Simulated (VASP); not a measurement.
A run of VASP 6.6.1 is set up as follows.

File INCAR:

```
SYSTEM = Al9H
PREC = Accurate
ENCUT = 520
EDIFF = 1E-6
ISMEAR = 0
SIGMA = 0.1
LREAL = .FALSE.
LASPH = .TRUE.
NELM = 80
ALGO = Fast
ISIF = 2
LWAVE = .FALSE.
LCHARG = .FALSE.
LDIPOL = .TRUE.
IDIPOL = 3
DIPOL = 0.5 0.5 0.422
GGA = PE
IBRION = 2
NSW = 50
EDIFFG = -0.025
```

The input KPOINTS:

```
Automatic mesh
0
G
  9 9 1
  0 0 0
```

The input POSCAR:

```
Al9H
1.0
    2.8535431556      0.0000000000      0.0000000000
   -1.4267715778      2.4712408635      0.0000000000
    0.0000000000      0.0000000000     34.2605580981
Al H
9 1
Selective dynamics
Direct
    0.3333333333      0.6666666667      0.1167523304  F F F
    0.0000000000      0.0000000000      0.1852090274  F F F
    0.6666666667      0.3333333333      0.2536657244  F F F
    0.0000000000      0.0000000000      0.3221224214  F F F
    0.3333333333      0.6666666667      0.3899858430  F F F
    0.0000000000      0.0000000000      0.4578168584  F F F
    0.6666666667      0.3333333333      0.5268325047  F F F
    0.0000000000      0.0000000000      0.5950901730  F F F
    0.3333333333      0.6666666667      0.6643370500  T T T
    0.3333333333      0.8333333333      0.7063338223  F F T
```

Potentials or basis: VASP PAW PBE potentials, release 64 (Al, H).

Command:

```console
$ cat potpaw_PBE.64/Al/POTCAR potpaw_PBE.64/H/POTCAR > POTCAR
$ mpirun -np 1 vasp_std > vasp.out
```

**Question.** What does it give for the energy gained by relaxing?

**Answer.** 7.7 meV/atom.

Step by step:
```csv
step,energy change (eV),largest force on free atoms (eV/Å),pressure (GPa)
1,0.0000,1.5843,0.28
2,-0.0666,0.3834,-0.15
3,-0.0725,0.0598,-0.07
4,-0.0725,0.0814,-0.08
5,-0.0728,0.0803,-0.07
6,-0.0736,0.0767,-0.05
7,-0.0750,0.0695,-0.01
8,-0.0764,0.0549,0.08
9,-0.0747,0.2400,0.15
10,-0.0766,0.0258,0.10
11,-0.0767,0.0231,0.10
```

Caveat: the highest band isn't always empty, so the run may have too few bands.

Timing: the PBE relaxation behind this (10 atoms in its input) took 57 min on one MPI rank of virtual AMD Turin. The host was shared with other jobs, which can slow a run.

Checking the settings:

The output of the VASP run above holds a warning:

```
Your highest band is occupied at some k-points! Unless you are
performing a calculation for an insulator or semiconductor, without
unoccupied bands, you have included TOO FEW BANDS!! Please increase
the parameter NBANDS in file INCAR to ensure that the highest band
is unoccupied at all k-points. It is always recommended to include
a few unoccupied bands to accelerate the convergence of
molecular-dynamics runs (even for insulators or semiconductors),
since the presence of unoccupied bands improves wavefunction
prediction and helps to suppress 'band-crossings'.
```

With 20 bands the highest one wasn't always empty. A run without an empty band can't tell whether further states should be occupied, and if they should, its results are off.

So the calculation was run again with this line in the INCAR, all else as before:

```
NBANDS = 28
```

The warning no longer appears.

|  | first run | second run |
| --- | --- | --- |
| pressure (GPa) | 0.10 | 0.10 |

Here the values hardly move, which could only be known by checking.

Both runs used VASP 6.6.1, the later one in a build with local bug fixes. The second took 74 min on one core of an Intel Xeon Platinum 8375C, on a shared host.
